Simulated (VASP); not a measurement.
## B5P: relaxation of cell and atoms with PBE

The system is B5P.

```
B P
1.0
     4.07063    0.00000    0.00000
    -2.03531    3.52527    0.00000
     0.00000    0.00000    4.25149
B P
5 1
Direct
  0.66667 0.33333 0.74515
  0.66667 0.33333 0.25485
  0.00000 0.00000 0.21114
  0.00000 0.00000 0.78886
  0.33333 0.66667 0.50000
  0.33333 0.66667 0.00000
```

The cell was built from a structure type or drawn by symmetry, and may not be a known phase.

```
Program                : VASP 6.6.1
Task                   : relaxation of cell and atoms
Functional             : PBE
Potentials or basis    : VASP PAW PBE potentials, release 64 (B, P)
Cutoff                 : 500 eV
k mesh                 : 5 × 5 × 4
Occupations            : gaussian, width 0.2 eV
Spin                   : no spin polarisation
Dipole correction      : no
Further INCAR settings : ALGO = Normal; EDIFF = 1e-07; IBRION = 2; EDIFFG = -0.08; NSW = 36; ISIF = 3
```

| Quantity | Value |
| --- | --- |
| Relaxed volume | 7.42 Å³/atom |
| Relaxed cell | a = 3.651 Å, b = 3.651 Å, c = 3.857 Å, α = 90.00°, β = 90.00°, γ = 120.00° |
| Space group after relaxing (to 0.1 Å) | P6/mmm (No. 191) |
| Energy gained by relaxing | 336.3 meV/atom |
| Ionic steps | 16 |
| Pressure after relaxing | 0.1 GPa |
| Largest force after relaxing | 0.014 eV/Å |

Forces on the atoms (eV/Å):
```
B    0.000  0.000  0.003
B    0.000  0.000 -0.003
B    0.000  0.000  0.014
B    0.000  0.000 -0.014
B    0.000  0.000  0.000
P    0.000  0.000  0.000
```

Stress tensor (GPa, compression positive):
```
-0.43  0.00  0.00
 0.00 -0.43  0.00
 0.00  0.00  1.28
```

The path:
```csv
step,energy change (eV),largest force (eV/Å),pressure (GPa),volume (Å³)
1,0.0000,1.0766,-25.58,61.01
2,-1.6553,1.8559,-4.74,47.77
3,-1.7006,2.1376,0.83,45.98
4,-1.9590,0.8787,4.73,43.83
5,-1.9709,0.5693,3.43,44.19
6,-1.9901,0.1192,-2.20,45.12
7,-1.9970,0.1160,-0.40,44.80
8,-1.9970,0.1166,-0.33,44.79
9,-2.0005,0.1323,-0.23,44.74
10,-2.0083,0.1894,0.21,44.57
11,-2.0026,0.2188,1.82,44.25
12,-2.0101,0.2192,0.55,44.48
13,-2.0121,0.1914,0.45,44.49
14,-2.0166,0.1032,0.22,44.51
15,-2.0161,0.1335,0.21,44.55
16,-2.0181,0.0141,0.14,44.52
```

Final structure:
```yaml
crystal:
  lattice:
    - [3.65098, 0.00000, 0.00000]
    - [-1.82549, 3.16184, 0.00000]
    - [0.00000, 0.00000, 3.85704]
  atoms:
    - { symbol: B, position: [0.66667, 0.33333, 0.73797] }
    - { symbol: B, position: [0.66667, 0.33333, 0.26203] }
    - { symbol: B, position: [0.00000, 0.00000, 0.26082] }
    - { symbol: B, position: [0.00000, 0.00000, 0.73918] }
    - { symbol: B, position: [0.33333, 0.66667, 0.50000] }
    - { symbol: P, position: [0.33333, 0.66667, 0.00000] }
```

Levels at points of the mesh, in eV from the Fermi level:
```tsv
k point	band 6	band 7	band 8	band 9	band 10	band 11	band 12	band 13	band 14
(0.00, 0.00, 0.00)	-5.29	-5.29	-5.05	-2.84	-0.88	0.98	1.18	1.18	2.68
(0.00, 0.00, 0.50)	-3.81	-3.40	-3.40	-3.14	-3.14	-2.99	-2.99	-2.15	-1.89
```

Run time: 2 min on 1 thread of Intel(R) Xeon(R) Platinum 8488C (Sapphire Rapids), with other jobs on the host, peak memory 0.17 GiB.

Caveat: the k points lie up to 0.41 Å⁻¹ apart in the final cell; the volume moved by over 15 % at a fixed basis, so the end points are rough; the highest band isn't always empty, so the run may have too few bands.

Follow-up:

There is a warning in the output of the VASP run above:

```
Your highest band is occupied at some k-points! Unless you are
performing a calculation for an insulator or semiconductor, without
unoccupied bands, you have included TOO FEW BANDS!! Please increase
the parameter NBANDS in file INCAR to ensure that the highest band
is unoccupied at all k-points. It is always recommended to include
a few unoccupied bands to accelerate the convergence of
molecular-dynamics runs (even for insulators or semiconductors),
since the presence of unoccupied bands improves wavefunction
prediction and helps to suppress 'band-crossings'.
```

With 14 bands the highest one wasn't always empty. A run without an empty band can't tell whether further states should be occupied, and if they should, its results are off.

The run was repeated with this line in the INCAR, all else as before:

```
NBANDS = 20
```

The warning no longer appears.

|  | first run | second run |
| --- | --- | --- |
| relaxed volume per atom (Å³) | 7.42 | 7.45 |
| relaxed length of the first cell vector (Å) | 3.651 | 3.655 |
| relaxed length of the third cell vector (Å) | 3.857 | 3.863 |

Here the values hardly move, which could only be known by checking.

Both runs used VASP 6.6.1, the later one in a build with local bug fixes. The second took 136 s on one core of an Intel Xeon Platinum 8375C, on a shared host.

The run was started with:

```sh
cat potpaw_PBE.64/B/POTCAR potpaw_PBE.64/P/POTCAR > POTCAR
mpirun -np 1 vasp_std > vasp.out
```
